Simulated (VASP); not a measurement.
**A VASP study of SrB6 (PBEsol + D3(BJ)): structure first, properties next**

How well does PBEsol + D3(BJ) reproduce what experiment finds for SrB6? The cell is relaxed first, and properties follow on it. The steps: first try, relaxing cell and atoms (PBEsol + D3(BJ)), second relaxation, single point with fields (PBEsol + D3(BJ)), band structure (PBEsol + D3(BJ)), density of states (PBEsol + D3(BJ)), independent-particle dielectric function (PBEsol + D3(BJ)), field gradients at the nuclei (PBEsol + D3(BJ)), bands along the symmetry lines (PBEsol + D3(BJ) + SOC), band structure (HSE06), band structure (TB-mBJ) and band structure (PBEsol + D3(BJ)), changed input. The start is a computed cell from the Materials Project.

Main program and level: VASP 6.6.1; PBEsol with D3(BJ); plane waves and PAW (Sr_sv, B), in the first sound run; inputs show where later runs differ.

**What experiment says.**

For SrB6, cubic hexaboride (Al-flux-grown single crystal cleaved in situ on (100), n-type with small X-point electron pocket), “Bulk Band Gaps in Divalent Hexaborides” (2001, arxiv:cond-mat/0107429) gives, by ARPES: band gap (X-point gap between valence band 1 and conduction band 0, from ARPES …) 1.15 ± 0.1 eV [From ARPES peak positions; surface-sensitive, with the Fermi level in the conduction band …].

## Step 1: The starting structure

Before any relaxation, the start is as follows. The structure is cubic, space group Pm-3m (No. 221). Conventional cell: a = 4.190 Å, b = 4.190 Å, c = 4.190 Å, α = 90.00°, β = 90.00°, γ = 90.00°. Nearest to Sr lie 24 B at 3.08 Å. Nearest to B lie 6 B at 1.70 to 2.49 Å and 4 Sr at 3.08 Å. Farther neighbours are not listed.

Structure file:

```cif
data_structure
_symmetry_space_group_name_H-M 'Pm-3m'
_symmetry_Int_Tables_number 221
_cell_length_a 4.1902
_cell_length_b 4.1902
_cell_length_c 4.1902
_cell_angle_alpha 90.000
_cell_angle_beta 90.000
_cell_angle_gamma 90.000
_cell_volume 73.57
loop_
_atom_site_label
_atom_site_type_symbol
_atom_site_symmetry_multiplicity
_atom_site_Wyckoff_symbol
_atom_site_fract_x
_atom_site_fract_y
_atom_site_fract_z
_atom_site_occupancy
Sr1 Sr 1 a 0.00000 0.00000 0.00000 1
B1 B 6 f 0.20314 0.50000 0.50000 1
```

## Step 2: First try

This run is made with a changed input; what comes of it follows.

INCAR reads:

```
SYSTEM = SrB6
PREC = Accurate
ENCUT = 420
EDIFF = 1E-06
NELM = 59
ISMEAR = 0
SIGMA = 0.05
LREAL = .FALSE.
ALGO = Normal
GGA = PS
IVDW = 12
NBANDS = 21
LORBIT = 11
LWAVE = .FALSE.
LCHARG = .FALSE.
KPAR = 4
IBRION = 1
NSW = 30
ISIF = 3
EDIFFG = -0.01
POTIM = 5
```

POSCAR reads:

```
SrB6
1.0
    4.1902060500      0.0000000000      0.0000000000
    0.0000000000      4.1902060500      0.0000000000
    0.0000000000      0.0000000000      4.1902060500
Sr B
1 6
Direct
    0.0000000000      0.0000000000      0.0000000000
    0.2031388100      0.5000000000      0.5000000000
    0.5000000000      0.5000000000      0.7968611900
    0.5000000000      0.5000000000      0.2031388100
    0.5000000000      0.2031388100      0.5000000000
    0.5000000000      0.7968611900      0.5000000000
    0.7968611900      0.5000000000      0.5000000000
```

KPOINTS reads:

```
Automatic mesh
0
Gamma
6 6 6
0 0 0
```

Potentials, in the order of the species: Sr_sv and B (PBE family, release 64).

Launch:

```bash
> mpirun -np 4 vasp_std
```

The program printed:

```text
[banner, memory and clock lines left out]
running    4 mpi-ranks, on    1 nodes
[...]
|                                                                             |
|               ----> ADVICE to this user running VASP <----                  |
|                                                                             |
|     You enforced a specific xc type in the INCAR file but a different       |
|     [... a line on the potential file left out ...]
|     I HOPE YOU KNOW WHAT YOU ARE DOING!                                     |
|                                                                             |

 LDA part: xc-table for (Slater+PW92), standard interpolation
 POSCAR, INCAR and KPOINTS ok, starting setup
[...]
entering main loop
       N       E                     dE             d eps       ncg     rms          rms(c)
DAV:   1     0.688259533191E+02    0.68826E+02   -0.12130E+04   840   0.105E+03
DAV:   2    -0.476349884265E+02   -0.11646E+03   -0.11278E+03  1089   0.212E+02
DAV:   3    -0.515991420126E+02   -0.39642E+01   -0.39495E+01  1272   0.360E+01
DAV:   4    -0.516506534072E+02   -0.51511E-01   -0.51402E-01  1211   0.352E+00
[...]
DAV:  11    -0.471678047724E+02   -0.11356E-05   -0.11718E-03  1193   0.180E-01    0.380E-02
DAV:  12    -0.471677998599E+02    0.49124E-05   -0.83212E-05  1133   0.522E-02    0.162E-02
DAV:  13    -0.471678005966E+02   -0.73663E-06   -0.33880E-06  1164   0.110E-02
   1 F= -.48496026E+02 E0= -.48495838E+02  d E =-.484960E+02
[... from here on, the cycles between the ionic steps are left out ...]
   2 F= -.40847359E+02 E0= -.40847348E+02  d E =0.764867E+01
   3 F= -.48482020E+02 E0= -.48481547E+02  d E =-.763466E+01
   5 F= -.48182446E+02 E0= -.48182446E+02  d E =-.612326E+02
   7 F= -.48105772E+02 E0= -.48105772E+02  d E =-.468833E+03
   9 F= -.48158533E+02 E0= -.48158533E+02  d E =-.208320E+02
  11 F= -.48163348E+02 E0= -.48163348E+02  d E =-.594313E+03
  13 F= -.48195237E+02 E0= -.48195237E+02  d E =-.280322E+00
  15 F= -.48338170E+02 E0= -.48338170E+02  d E =-.490427E+05
  17 F= -.48346005E+02 E0= -.48346004E+02  d E =-.117152E+00
  19 F= -.48348265E+02 E0= -.48348264E+02  d E =-.175815E+04
  21 F= -.48351422E+02 E0= -.48351422E+02  d E =0.847765E-04
  23 F= -.48352703E+02 E0= -.48352703E+02  d E =-.779746E+03
  25 F= -.48367523E+02 E0= -.48367521E+02  d E =-.239239E-01
  27 F= -.48379450E+02 E0= -.48379444E+02  d E =-.531013E+03
  29 F= -.48390059E+02 E0= -.48390047E+02  d E =-.143652E-01
  30 F= 0.29254657E+03 E0= 0.29254735E+03  d E =0.340937E+03
 BRION: g(F)=  0.667E+06 g(S)=  0.113E+05 retain N=  2 mean eig= 0.30
 eig:   0.070  0.538
```

It took 84 s on 4 MPI ranks of Intel Xeon 6975P-C (Granite Rapids), shared host; peak memory 0.82 GiB.

The logs omit lines about the potential files and the build; timing stands in the text.

OUTCAR, selected parts (step 2):

```text
 Edisp (eV)   -1.33725

 k-point     1 :       0.0000    0.0000    0.0000
  band No.  band energies     occupation
    ...
      9      -1.7221      2.00000
     10      -1.7221      2.00000
     11      -1.7221      2.00000
     12       3.0504      2.00000
     13       3.0504      2.00000
     14       6.0983      0.00000
     15       6.0983      0.00000
     16       9.1033      0.00000
     17      10.6118      0.00000
     18      10.6118      0.00000
    ...

 Edisp (eV)   -1.89248

  Total     234.24898   234.24898   234.24898     0.00000    -0.00000    -0.00000
  in kB    7186.57207  7186.57207  7186.57207     0.00000    -0.00000    -0.00000
  external pressure =     7186.57 kB  Pullay stress =        0.00 kB

 POSITION                                       TOTAL-FORCE (eV/Angst)
 -----------------------------------------------------------------------------------
      0.00000      0.00000     -0.00000        -0.000000     -0.000000     -0.000000
      0.23311      1.86893      1.86893       479.923714     -0.000000     -0.000000
      1.86893      1.86893      3.50474         0.000000      0.000000   -479.923714
      1.86893      1.86893      0.23311        -0.000000     -0.000000    479.923714
      1.86893      0.23311      1.86893        -0.000000    479.923714     -0.000000
      1.86893      3.50474      1.86893        -0.000000   -479.923714      0.000000
      3.50474      1.86893      1.86893      -479.923714      0.000000     -0.000000
 -----------------------------------------------------------------------------------
    total drift:                               -0.000000      0.000000      0.000000

  FREE ENERGIE OF THE ION-ELECTRON SYSTEM (eV)
  ---------------------------------------------------
  free  energy   TOTEN  =       292.5465723612 eV

  energy  without entropy=      292.5481289451  energy(sigma->0) =      292.54735065

[... 19 further parts left out ...]
[key lines of the parts left out:]
E-fermi :   5.4155
```

CONTCAR:

```
SrB6
   1.00000000000000
     3.7378525835065401   -0.0000000000000000   -0.0000000000000000
     0.0000000000000000    3.7378525835566410   -0.0000000000000002
    -0.0000000000000003   -0.0000000000000001    3.7378525834577010
  Sr              B
     1     6
Direct
     0.0000000000000000    0.0000000000000000   -0.0000000000000000
     0.0623649011825300    0.4999999999999999    0.4999999999999998
     0.5000000000000001    0.4999999999999999    0.9376350988756778
     0.5000000000000001    0.4999999999999999    0.0623649011243080
     0.5000000000000001    0.0623649011242370    0.4999999999999998
     0.5000000000000001    0.9376350988757345    0.4999999999999998
     0.9376350988174702    0.4999999999999999    0.4999999999999998
```

The relaxation used up its NSW steps before forces and stress met EDIFFG.

The fault in the input: ionic step far too long (POTIM = 5.0 and IBRION = 1). Lower POTIM, or use IBRION = 2.

## Step 3: Relaxing cell and atoms (PBEsol + D3(BJ))

The start need not lie at this functional's minimum. ISIF = 3 frees volume, shape and positions, and EDIFFG sets the threshold on forces and stress at which the search stops.

INCAR, as its differences from that of step 2:

```diff
@@ -4,3 +4,3 @@
 EDIFF = 1E-06
-NELM = 59
+NELM = 100
 ISMEAR = 0
@@ -16,6 +16,5 @@
 KPAR = 4
-IBRION = 1
-NSW = 30
+IBRION = 2
+NSW = 60
 ISIF = 3
 EDIFFG = -0.01
-POTIM = 5
```

POSCAR is that of step 2.

KPOINTS is that of step 2.

Launch:

```bash
> mpirun -np 4 vasp_std
```

The program printed:

```text
[banner, memory and clock lines left out]
running    4 mpi-ranks, on    1 nodes
 distrk:  each k-point on    1 cores,    4 groups
 distr:  one band on    1 cores,    1 groups

 POSCAR found type information on POSCAR SrB
 POSCAR found :  2 types and       7 ions
 [... a notice as in an earlier step ...]

 LDA part: xc-table for (Slater+PW92), standard interpolation
 POSCAR, INCAR and KPOINTS ok, starting setup
 FFT: planning ... GRIDC
 FFT: planning ... GRID_SOFT
 FFT: planning ... GRID
 WAVECAR not read
 entering main loop
       N       E                     dE             d eps       ncg     rms          rms(c)
[... 13 cycles as in an earlier step ...]
   1 F= -.48496026E+02 E0= -.48495838E+02  d E =-.484960E+02
 curvature:   0.00 expect dE= 0.000E+00 dE for cont linesearch  0.000E+00
 trial: gam= 0.00000 g(F)=  0.952E-03 g(S)=  0.839E-01 ort = 0.000E+00 (trialstep = 0.100E+01)
 search vector abs. value=  0.848E-01
 bond charge predicted
       N       E                     dE             d eps       ncg     rms          rms(c)
DAV:   1    -0.472454224783E+02   -0.77623E-01   -0.33550E+00   996   0.129E+01    0.273E+00
DAV:   2    -0.471627597805E+02    0.82663E-01   -0.21838E-01  1076   0.292E+00    0.120E+00
DAV:   3    -0.471311346519E+02    0.31625E-01   -0.12376E-01  1235   0.178E+00    0.112E+00
DAV:   4    -0.471331125173E+02   -0.19779E-02   -0.65530E-03  1078   0.383E-01    0.733E-01
DAV:   5    -0.471350215588E+02   -0.19090E-02   -0.36452E-03  1372   0.232E-01    0.130E-01
DAV:   6    -0.471351433836E+02   -0.12182E-03   -0.10531E-04  1306   0.531E-02    0.454E-02
DAV:   7    -0.471351671039E+02   -0.23720E-04   -0.54901E-05  1413   0.332E-02    0.107E-02
DAV:   8    -0.471351663966E+02    0.70737E-06   -0.23880E-06  1001   0.920E-03
   2 F= -.48521340E+02 E0= -.48521180E+02  d E =-.253138E-01
[...]
3 F= -.48526591E+02 E0= -.48526423E+02  d E =-.305656E-01
[...]
4 F= -.48525361E+02 E0= -.48525200E+02  d E =0.122995E-02
 trial-energy change:    0.001230  1 .order    0.001240   -0.002380    0.004860
 step:   0.3115(harm=  0.3097)  dis= 0.00142  next Energy=   -48.526985 (dE=-0.394E-03)
 bond charge predicted
       N       E                     dE             d eps       ncg     rms          rms(c)
DAV:   1    -0.471580846612E+02   -0.25077E-02   -0.74218E-02   936   0.144E+00    0.144E-01
DAV:   2    -0.471577534976E+02    0.33116E-03   -0.21464E-03  1033   0.260E-01    0.508E-02
DAV:   3    -0.471576701249E+02    0.83373E-04   -0.38242E-04  1036   0.958E-02    0.139E-02
DAV:   4    -0.471576709436E+02   -0.81866E-06   -0.31303E-05  1004   0.299E-02    0.830E-03
DAV:   5    -0.471576706147E+02    0.32884E-06   -0.19265E-06   848   0.792E-03
   5 F= -.48526982E+02 E0= -.48526816E+02  d E =-.390764E-03
 curvature:  -0.16 expect dE=-0.848E-07 dE for cont linesearch -0.104E-07
 trial: gam=-0.00718 g(F)=  0.891E-07 g(S)=  0.442E-06 ort = 0.130E-04 (trialstep = 0.816E+00)
 search vector abs. value=  0.479E-06
 reached required accuracy - stopping structural energy minimisation
```

It took 9.6 s on 4 MPI ranks; peak memory 0.71 GiB; 36 s of CPU time.

OUTCAR, selected parts (step 3):

```text
The static configuration has the point symmetry O_h .

 Found     20 irreducible k-points:

   NELECT =      28.0000    total number of electrons

 Edisp (eV)   -1.36978

 E-fermi :   4.5433

 k-point     1 :       0.0000    0.0000    0.0000
  band No.  band energies     occupation
    ...
     10      -0.7383      2.00000
     11      -0.7383      2.00000
     12       4.1998      2.00000
     13       4.1998      2.00000
     14       4.1998      2.00000
     15       7.3004      0.00000
     16       7.3004      0.00000
     17       7.3004      0.00000
     18       8.5887      0.00000
     19       8.5887      0.00000
    ...

 k-point     2 :       0.1667    0.0000    0.0000
  band No.  band energies     occupation
    ...
     10      -0.6395      2.00000
     11       0.4337      2.00000
     12       3.5572      2.00000
     13       3.5572      2.00000
     14       4.2878      2.00000
     15       6.0343      0.00000
     16       8.0159      0.00000
     17       8.0159      0.00000
     18       8.8746      0.00000
     19      10.1163      0.00000
    ...

 Edisp (eV)   -1.36931

  Total       0.00463     0.00463     0.00463     0.00000     0.00000    -0.00000
  in kB       0.10379     0.10379     0.10379     0.00000     0.00000    -0.00000
  external pressure =        0.10 kB  Pullay stress =        0.00 kB

  energy-cutoff  :      420.00
  volume of cell :       71.40
      direct lattice vectors                 reciprocal lattice vectors
     4.148636048 -0.000000000 -0.000000000     0.241043077 -0.000000000 -0.000000000
     0.000000000  4.148636048 -0.000000000     0.000000000  0.241043077 -0.000000000
     0.000000000  0.000000000  4.148636048     0.000000000  0.000000000  0.241043077

 POSITION                                       TOTAL-FORCE (eV/Angst)
 -----------------------------------------------------------------------------------
      0.00000      0.00000     -0.00000        -0.000000      0.000000      0.000000
      0.83939      2.07432      2.07432        -0.000555      0.000000      0.000000
      2.07432      2.07432      3.30925         0.000000      0.000000      0.000555
      2.07432      2.07432      0.83939        -0.000000     -0.000000     -0.000555
      2.07432      0.83939      2.07432        -0.000000     -0.000555      0.000000
      2.07432      3.30925      2.07432         0.000000      0.000555      0.000000
      3.30925      2.07432      2.07432         0.000555     -0.000000     -0.000000
 -----------------------------------------------------------------------------------
    total drift:                                0.000000      0.000000      0.000000

  FREE ENERGIE OF THE ION-ELECTRON SYSTEM (eV)
  ---------------------------------------------------
  free  energy   TOTEN  =       -48.5269820344 eV

  energy  without entropy=      -48.5266505704  energy(sigma->0) =      -48.52681630

 reached required accuracy - stopping structural energy minimisation

 total charge
# of ion       s       p       d       tot
------------------------------------------
    1        1.997   5.754   0.234   7.985
    2        0.698   1.369   0.000   2.068
    3        0.698   1.369   0.000   2.068
    4        0.698   1.369   0.000   2.068
    5        0.698   1.369   0.000   2.068
    6        0.698   1.369   0.000   2.068
    7        0.698   1.369   0.000   2.068
--------------------------------------------------
tot          6.188  13.969   0.234  20.391

[... 7 parts as in an earlier step ...]

[... 5 further parts left out ...]
```

The gap is read on the k-mesh alone, so it is an upper bound where the band edges lie off the mesh. The PAW data sets were made with PBE, which is usual practice but a small mismatch for other functionals. The run keeps the 48 symmetry operations of its start, so it cannot find a distortion of lower symmetry.

The steps of the relaxation:

| step | energy less that of the first step (eV) | largest force (eV/Å) | pressure (GPa) | volume (Å³) |
| --- | --- | --- | --- | --- |
| 1 | 0.0000 | 0.0573 | -4.39 | 73.57 |
| 2 | -0.0253 | 0.1031 | 2.06 | 70.55 |
| 3 | -0.0306 | 0.0929 | 0.09 | 71.41 |
| 4 | -0.0293 | 0.1892 | -0.12 | 71.38 |
| 5 | -0.0310 | 0.0006 | 0.01 | 71.40 |

| conventional cell, symmetrised | before | after | change |
| --- | --- | --- | --- |
| a (Å) | 4.190 | 4.149 | -1.0 % |
| b (Å) | 4.190 | 4.149 | -1.0 % |
| c (Å) | 4.190 | 4.149 | -1.0 % |
| volume (Å³/atom) | 10.51 | 10.20 | -2.9 % |

The relaxed structure:

```xyz
7
Lattice="4.1486 0.0000 0.0000 0.0000 4.1486 0.0000 0.0000 0.0000 4.1486" Properties=species:S:1:pos:R:3 pbc="T T T"
Sr    0.0000    0.0000    0.0000
B     0.8394    2.0743    2.0743
B     2.0743    2.0743    3.3092
B     2.0743    2.0743    0.8394
B     2.0743    0.8394    2.0743
B     2.0743    3.3092    2.0743
B     3.3092    2.0743    2.0743
```

Numbers from this step:

| Quantity | Value |
| --- | --- |
| electrons | 28 |
| bands | 21 |
| irreducible k-points | 20 |
| symmetry operations | 48 |
| free energy (TOTEN) | -48.53 eV |
| energy at zero smearing | -48.53 eV |
| Fermi energy | 4.543 eV |
| pressure | 0.01038 GPa |
| metallic | no |
| valence top at k | 0.3333, 0, 0 |
| conduction bottom at k | 0.5, 0, 0 |
| least direct gap at k | 0.5, 0, 0 |
| SCF cycles over all ionic steps | 38 |
| gap on the k-mesh | 0.1093 eV |
| least direct gap on the k-mesh | 0.2927 eV |

It ends with a largest force of 0.001 eV/Å and a pressure of 0.01 GPa.

## Going back: a gap that belongs to the k points

The gap of the cell relaxation in step 3 is read on a 6×6×6 mesh. That only samples the bands. Where the band edges lie between the points the gap comes out too wide, and bands that touch or cross can seem to have a gap. VASP doesn't warn of that.

Below, "first run" is the cell relaxation in step 3. The reruns are single points on the cell at which that run ended, with a narrow smearing, on meshes that are multiples of six and so hold the zone's halves and thirds. Changes from the first run's INCAR to the rerun's:

```diff
-SIGMA = 0.05
+SIGMA = 0.01
-IBRION = 2
-NSW = 60
-ISIF = 3
+ISIF = 2
-EDIFFG = -0.01
```

The rerun's KPOINTS:

```
Automatic mesh
0
Gamma
18 18 18
0 0 0
```

Started by `mpirun -np 4 vasp_std`, the last run ends with:

```text
DAV:  11    -0.471542300359E+02   -0.84119E-04   -0.11375E-03 13224   0.183E-01    0.545E-02
DAV:  12    -0.471542122573E+02    0.17779E-04   -0.88428E-05 12576   0.540E-02    0.214E-02
DAV:  13    -0.471542127331E+02   -0.47573E-06   -0.61252E-06 12834   0.150E-02
   1 F= -.48523524E+02 E0= -.48523516E+02  d E =-.169787E-04
```

The runs side by side ("none" means an overlap, or a gap under 0.02 eV):

| run | k mesh | gap (eV) | wall time |
| --- | --- | --- | --- |
| first run | 6×6×6 | 0.109 | 9.6 s on 4 ranks |
| the same again | 6×6×6 | 0.109 | 14 s on 4 ranks |
| test | 12×12×12 | 0.079 | 19 s on 4 ranks |
| rerun | 18×18×18 | none | 32 s on 4 ranks |

The first run was on 4 MPI ranks of Intel Xeon 6975P-C (Granite Rapids), shared host. The later ones used another build of VASP 6.6.1, on AMD EPYC (Zen 3) in virtual machines on shared hosts.

The gap of 0.109 eV came from the sampling. With PBEsol with D3(BJ), this cell of SrB6 has none above 0.02 eV: its bands overlap, touch or nearly touch, so at this level it is a metal or semimetal for practical purposes. Whether the real material has a gap is another question, since such functionals tend to underestimate gaps. Where the text above gives it a gap or calls it not metallic, that holds for the sampled points alone. Any other gap in this study is an upper bound in the same way, and wasn't redone in this section.

[end of part 1 of 7]

[Lines on the potential files, build, host, timing and source positions are cut from VASP's logs without a mark.]

[Logs are printed without paths, hosts, clocks, repeated set-up lines and the standing remarks that a program may print on its own settings, such as how far it seeks lower states.]

[Hosts, paths, dates, database ids (printed as entryN), source tags and the programs' standing remarks are cut or masked in the printed files.]

[In band tables of VASP the shares of atoms and orbitals are scaled to a sum of 1 inside the atoms' spheres.]
